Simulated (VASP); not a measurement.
# Ru (P6_3/mmc) in VASP: single point with PBE

Aim: the single point of Ru with PBE.

All numbers are computed with VASP 6.6.1; they aren't measurements. Logs are shortened: lines on timing, memory, paths and dates and some standing lists are left out, and cuts for length are marked.

## Step 1: The cell of the first run

It takes space group P6_3/mmc (No. 194, hexagonal). The conventional cell has a = 2.742 Å, b = 2.742 Å, c = 4.354 Å, α = 90.00°, β = 90.00°, γ = 120.00°. Ru (site symmetry -6m2) has 12 Ru at 2.69 to 2.74 Å within 3.5 Å.

## Step 2: Single point, PBE

File INCAR:

```
ALGO = Normal
EDIFF = 1E-6
ENCUT = 500
GGA = PE
GGA_COMPAT = False
ISIF = 2
ISMEAR = -1
LASPH = True
LCHARG = True
LELF = True
LREAL = False
LVHAR = True
LWAVE = False
NBANDS = 126
NELM = 120
PREC = Accurate
SIGMA = 0.5
```

File KPOINTS:

```
k-points
0
Gamma
  4 4 2
```

File POSCAR:

```
Ru
1.0
    5.4830553674      0.0000000585      0.0000000000
   -2.7415277343      4.7484652093      0.0000000000
    0.0000000000      0.0000000000      8.7086425034
Ru
16
Direct
    0.1666666666      0.3333333334      0.1250000000
    0.3333333334      0.1666666666      0.3750000000
    0.1666666666      0.3333333334      0.6250000000
    0.3333333334      0.1666666666      0.8750000000
    0.1666666666      0.8333333333      0.1250000000
    0.3333333334      0.6666666666      0.3750000000
    0.1666666666      0.8333333333      0.6250000000
    0.3333333334      0.6666666666      0.8750000000
    0.6666666666      0.3333333334      0.1250000000
    0.8333333333      0.1666666666      0.3750000000
    0.6666666666      0.3333333334      0.6250000000
    0.8333333333      0.1666666666      0.8750000000
    0.6666666666      0.8333333333      0.1250000000
    0.8333333333      0.6666666666      0.3750000000
    0.6666666666      0.8333333333      0.6250000000
    0.8333333333      0.6666666666      0.8750000000
```

Potentials or basis: VASP PAW PBE potentials, release 64 (Ru_pv).

Command:

```sh
$ cat potpaw_PBE.64/Ru_pv/POTCAR > POTCAR
$ mpirun -np 1 vasp_std > vasp.out
```

OUTCAR:

```text
EDIFF = 1E-6
   ENCUT = 500
   GGA = PE
   ISIF = 2
   ISMEAR = -1
   LASPH = True
   LREAL = False
   NELM = 120
   PREC = Accurate

 ion  position               nearest neighbor table
   1  0.167  0.333  0.125-   6 2.69   8 2.69  10 2.69  12 2.69   2 2.69   4 2.69   5 2.74  13 2.74
                             9 2.74   9 2.74  13 2.74   5 2.74
   2  0.333  0.167  0.375-   9 2.69  11 2.69   5 2.69   7 2.69   1 2.69   3 2.69  10 2.74  14 2.74
                             6 2.74   6 2.74  14 2.74  10 2.74
   3  0.167  0.333  0.625-   6 2.69   8 2.69  10 2.69  12 2.69   2 2.69   4 2.69   7 2.74  15 2.74
                            11 2.74  11 2.74  15 2.74   7 2.74
   4  0.333  0.167  0.875-   9 2.69  11 2.69   5 2.69   7 2.69   1 2.69   3 2.69  12 2.74  16 2.74
                             8 2.74   8 2.74  16 2.74  12 2.74
   5  0.167  0.833  0.125-   2 2.69   4 2.69  14 2.69  16 2.69   6 2.69   8 2.69   1 2.74   9 2.74
                            13 2.74  13 2.74   9 2.74   1 2.74
   6  0.333  0.667  0.375-   1 2.69   3 2.69  13 2.69  15 2.69   5 2.69   7 2.69  14 2.74  10 2.74
                             2 2.74   2 2.74  10 2.74  14 2.74
   7  0.167  0.833  0.625-   2 2.69   4 2.69  14 2.69  16 2.69   6 2.69   8 2.69   3 2.74  11 2.74
                            15 2.74  15 2.74  11 2.74   3 2.74
   8  0.333  0.667  0.875-   1 2.69   3 2.69  13 2.69  15 2.69   5 2.69   7 2.69  16 2.74  12 2.74
                             4 2.74   4 2.74  12 2.74  16 2.74
   9  0.667  0.333  0.125-  14 2.69  16 2.69   2 2.69   4 2.69  10 2.69  12 2.69  13 2.74   5 2.74
                             1 2.74   1 2.74   5 2.74  13 2.74
  10  0.833  0.167  0.375-  13 2.69  15 2.69   1 2.69   3 2.69   9 2.69  11 2.69   2 2.74   6 2.74
                            14 2.74  14 2.74   6 2.74   2 2.74
  11  0.667  0.333  0.625-  14 2.69  16 2.69   2 2.69   4 2.69  10 2.69  12 2.69  15 2.74   7 2.74
                             3 2.74   3 2.74   7 2.74  15 2.74
[... 15 lines left out ...]
  Lattice vectors:

 A1 = (   5.4830553674,   0.0000000585,   0.0000000000)
 A2 = (  -2.7415277343,   4.7484652093,   0.0000000000)
 A3 = (   0.0000000000,   0.0000000000,   8.7086425034)

Analysis of symmetry for initial positions (statically):
=====================================================================
 Subroutine PRICEL returns following result:

  LATTYP: Found a hexagonal cell.
 ALAT       =     2.7415276842
 C/A-ratio  =     1.5882827946

  Lattice vectors:

 A1 = (   2.7415276842,   0.0000000293,   0.0000000000)
 A2 = (  -1.3707638671,   2.3742326046,   0.0000000000)
 A3 = (   0.0000000000,   0.0000000000,   4.3543212517)

   8 primitive cells build up your supercell.

 Routine SETGRP: Setting up the symmetry group for a
 hexagonal supercell.

 Subroutine GETGRP returns: Found 24 space group operations
 (whereof 12 operations were pure point group operations)
 out of a pool of 24 trial point group operations.

The static configuration has the point symmetry D_3d.
 The point group associated with its full space group is D_6h.

Analysis of symmetry for dynamics (positions and initial velocities):
=====================================================================
 Subroutine PRICEL returns following result:

  LATTYP: Found a hexagonal cell.
 ALAT       =     2.7415276842
 C/A-ratio  =     1.5882827946

  Lattice vectors:

 A1 = (   2.7415276842,   0.0000000293,   0.0000000000)
 A2 = (  -1.3707638671,   2.3742326046,   0.0000000000)
 A3 = (   0.0000000000,   0.0000000000,   4.3543212517)

   8 primitive cells build up your supercell.

 Routine SETGRP: Setting up the symmetry group for a
 hexagonal supercell.

 Subroutine GETGRP returns: Found 24 space group operations
 (whereof 12 operations were pure point group operations)
 out of a pool of 24 trial point group operations.

The dynamic configuration has the point symmetry D_3d.
 The point group associated with its full space group is D_6h.

 Subroutine INISYM returns: Found 24 space group operations
 (whereof 12 operations are pure point group operations),
 and found     8 'primitive' translations

----------------------------------------------------------------------------------------

                                     Primitive cell

  volume of cell :      28.3424

  direct lattice vectors                    reciprocal lattice vectors
     2.741527684  0.000000029  0.000000000     0.364760130  0.210594364  0.000000000
    -1.370763867  2.374232605  0.000000000    -0.000000004  0.421188721  0.000000000
     0.000000000  0.000000000  4.354321252     0.000000000  0.000000000  0.229656918

  length of vectors
     2.741527684  2.741527684  4.354321252     0.421188721  0.421188721  0.229656918

  position of ions in fractional coordinates (direct lattice)
     0.333333333  0.666666667  0.250000000
     0.666666667  0.333333333  0.750000000

  ion indices of the primitive-cell ions
   primitive index   ion index
                 1           1
                 2           2

----------------------------------------------------------------------------------------

 KPOINTS: k-points

Automatic generation of k-mesh.
 Grid dimensions read from file:
 generate k-points for:    4    4    2

 Generating k-lattice:

  Cartesian coordinates                     Fractional coordinates (reciprocal lattice)
     0.045595016  0.026324296  0.000000000     0.250000000  0.000000000  0.000000000
    -0.000000001  0.052648590  0.000000000    -0.000000000  0.250000000  0.000000000
     0.000000000  0.000000000  0.057414230     0.000000000  0.000000000  0.500000000

  Length of vectors
     0.052648590  0.052648590  0.057414230

  Shift w.r.t. Gamma in fractional coordinates (k-lattice)
     0.000000000  0.000000000  0.000000000

 Subroutine IBZKPT returns following result:
 ===========================================

 Found      8 irreducible k-points:

 Following reciprocal coordinates:
            Coordinates               Weight
  0.000000  0.000000  0.000000      1.000000
  0.250000  0.000000  0.000000      6.000000
  0.500000  0.000000  0.000000      3.000000
  0.250000  0.250000  0.000000      6.000000
  0.000000  0.000000  0.500000      1.000000
  0.250000  0.000000  0.500000      6.000000
  0.500000  0.000000  0.500000      3.000000
  0.250000  0.250000  0.500000      6.000000
   k-points           NKPTS =      8   k-points in BZ     NKDIM =      8   number of bands    NBANDS=    126
   number of dos      NEDOS =    301   number of ions     NIONS =     16
   total plane-waves  NPLWV = 102400
   dimension x,y,z NGX =    40 NGY =   40 NGZ =   64
   dimension x,y,z NGXF=    80 NGYF=   80 NGZF=  128
   ions per type =              16
   NGX,Y,Z   is equivalent  to a cutoff of  12.13, 12.13, 12.22 a.u.
   NGXF,Y,Z  is equivalent  to a cutoff of  24.26, 24.26, 24.43 a.u.
 SYSTEM =  unknown system
   PREC   = accura    normal or accurate (medium, high low for compatibility)
   ISTART =      0    job   : 0-new  1-cont  2-samecut
   ICHARG =      2    charge: 1-file 2-atom 10-const
   ISPIN  =      1    spin polarized calculation?
   LNONCOLLINEAR =      F non collinear calculations
   LSORBIT =      F    spin-orbit coupling
   LASPH  =      T    aspherical Exc in radial PAW
   ENCUT  =  500.0 eV  36.75 Ry    6.06 a.u.  10.00 10.00 15.88*2*pi/ulx,y,z
   NELM   =    120;   NELMIN=  2; NELMDL= -5     # of ELM steps
   EDIFF  = 0.1E-05   stopping-criterion for ELM
   LREAL  =      F    real-space projection
   EDIFFG = 0.1E-04   stopping-criterion for IOM
   NSW    =      0    number of steps for IOM
   IBRION =     -1    ionic relax: 0-MD 1-quasi-New 2-CG
   NFREE  =      0    steps in history (QN), initial steepest desc. (CG)
   ISIF   =      2    stress and relaxation
   ISYM   =      2    0-nonsym 1-usesym 2-fastsym
   POTIM  = 0.5000    time-step for ionic-motion
   TEBEG  =    0.0;   TEEND  =   0.0 temperature during run
   PSTRESS=    0.0 pullay stress
   NELECT =     224.0000    total number of electrons
   NUPDOWN=      -1.0000    fix difference up-down
   EMIN   =  10.00;   EMAX   =-10.00  energy-range for DOS
   EFERMI =   0.00;   METHOD = LEGACY
   ISMEAR =    -1;   SIGMA  =   0.50  broadening in eV -4-tet -1-fermi 0-gaus
   EFERMI_NEDOS =   21; number of points for ismear=-14 and -15
   IALGO  =     38    algorithm
   IMIX   =      4    mixing-type and parameters
     AMIX     =   0.40;   BMIX     =  1.00
     AMIX_MAG =   1.60;   BMIX_MAG =  1.00
  volume/ion in A,a.u.               =      14.17        95.63
  Fermi-wavevector in a.u.,A,eV,Ry     =   1.630480  3.081160 36.170597  2.658464
  Thomas-Fermi vector in A             =   2.722774
   LORBIT       =      0    0 simple, 1 ext, 2 COOP (PROOUT), +10 PAW based schemes
   GGA     = PE    functional components
   LHFCALC =     F    Hartree Fock is set to
   AEXX    =    0.0000 exact exchange contribution
   IVDW    =     0    specifies the selected vdW correction
   LEPSILON=     F    determine dielectric tensor
   LRPA    =     F    only Hartree local field effects (RPA)
 non-spin polarized calculation
  energy-cutoff  :      500.00
  volume of cell :      226.74
 maximum number of plane-waves:      5776
 NGX is ok and might be reduce to    40
   NGX = 19   NGY = 19   NGZ = 31

 number of electron     224.0000083 magnetization

 Free energy of the ion-electron system (eV)
  ---------------------------------------------------
  ext. energy  EPLUGINS =         0.00000000
  ---------------------------------------------------
  free energy    TOTEN  =      -154.05381268 eV

  energy without entropy =     -140.65315469  energy(sigma->0) =     -147.35348369

 E-fermi :  12.1616     XC(G=0): -13.8459

 val. band max:       12.1414953612   @ k =   0.5000   0.0000   0.5000
 cond. band min:      12.1852501721   @ k =   0.5000   0.0000   0.0000
 fundamental gap:      0.0437548109
 Fermi energy:        12.1616144186

 k-point     1 :       0.0000    0.0000    0.0000
  band No.  band energies     occupation
      1     -31.3361      2.00000
      2     -31.2455      2.00000
      3     -31.2455      2.00000
      4     -31.2455      2.00000
      5     -31.2455      2.00000
      6     -31.2455      2.00000
[... 1005 lines left out ...]
    123      12.9889      0.32101
    124      12.9889      0.32101
 [bands above 124 left out]

------------------------ aborting loop because EDIFF is reached ----------------------------------------

  FORCE on cell =-STRESS in cart. coord.  units (eV):
  Direction    XX          YY          ZZ          XY          YZ          ZX
  --------------------------------------------------------------------------------------
  -------------------------------------------------------------------------------------
  Total       -1.4439572     -1.4439572     -2.2376107     -0.0000000      0.0000000      0.0000000
  in kB      -10.2032504    -10.2032504    -15.8113426     -0.0000000      0.0000000      0.0000000
  external PRESSURE =     -12.0726145 kB  Pullay stress =       0.0000000 kB

 VOLUME and BASIS-vectors are now :
 -----------------------------------------------------------------------------
  energy-cutoff  :      500.00
  volume of cell :      226.74
      direct lattice vectors                 reciprocal lattice vectors
     5.483055367  0.000000059  0.000000000     0.182380065  0.105297182  0.000000000
    -2.741527734  4.748465209  0.000000000    -0.000000002  0.210594360  0.000000000
     0.000000000  0.000000000  8.708642503     0.000000000  0.000000000  0.114828459

 POSITION                                       TOTAL-FORCE (eV/Angst)
 -----------------------------------------------------------------------------------
     -0.00000      1.58282      1.08858         0.000000      0.000000     -0.000000
      1.37076      0.79141      3.26574         0.000000     -0.000000     -0.000000
     -0.00000      1.58282      5.44290         0.000000      0.000000      0.000000
      1.37076      0.79141      7.62006        -0.000000     -0.000000     -0.000000
     -1.37076      3.95705      1.08858         0.000000      0.000000      0.000000
     -0.00000      3.16564      3.26574         0.000000     -0.000000      0.000000
[... 8 lines left out ...]
      1.37076      3.95705      5.44290        -0.000000      0.000000     -0.000000
      2.74153      3.16564      7.62006         0.000000     -0.000000     -0.000000
 -----------------------------------------------------------------------------------
    total drift:                                0.000001      0.000002      0.000000

  FREE ENERGIE OF THE ION-ELECTRON SYSTEM (eV)
  ---------------------------------------------------
  free  energy   TOTEN  =      -154.0538126838 eV

  energy  without entropy=     -140.6531546933  energy(sigma->0) =     -147.35348369
```

Run time: 15 min. Hardware: 1 thread of Oxide Virtual Turin-like, shared host; peak memory 0.35 GiB.

Results:

| Item | Value |
| --- | --- |
| Free energy | -154.0538 eV |
| Pressure | -1.2 GPa |
| Band gap on the k mesh | zero (bands 112 and 113 overlap by 1.14 eV) |

Caveat: the k points lie up to 0.36 Å⁻¹ apart, too coarse for converged energies and pressures of a metal; the highest band isn't always empty, so the run may have too few bands; so wide a smearing shifts energies and pressures.

The gap in the log of VASP goes by the Fermi energy; the results here count the filled bands.

Refining the calculation:

The output of the VASP run above holds a warning:

```
Your highest band is occupied at some k-points! Unless you are
performing a calculation for an insulator or semiconductor, without
unoccupied bands, you have included TOO FEW BANDS!! Please increase
the parameter NBANDS in file INCAR to ensure that the highest band
is unoccupied at all k-points. It is always recommended to include
a few unoccupied bands to accelerate the convergence of
molecular-dynamics runs (even for insulators or semiconductors),
since the presence of unoccupied bands improves wavefunction
prediction and helps to suppress 'band-crossings'.
```

With 126 bands the highest one wasn't always empty. A run without an empty band can't tell whether further states should be occupied, and if they should, its results are off.

The run was repeated with this line in the INCAR, all else as before:

```
NBANDS = 177
```

The warning no longer appears.

|  | first run | second run |
| --- | --- | --- |
| energy per atom, σ → 0 (eV) | -9.2096 | -9.1875 |
| pressure (GPa) | -1.21 | -0.04 |

With the change the energy per atom rises by 0.0221 eV and the pressure rises by 1.17 GPa. As far as this setting goes, the second run's values are the better ones. The other settings and the input cell are as before, and weren't tested.

Both runs used VASP 6.6.1, the later one in a build with local bug fixes that don't change this comparison. The second took 212 s on one core of an Intel Xeon 6975P-C, on a shared host.
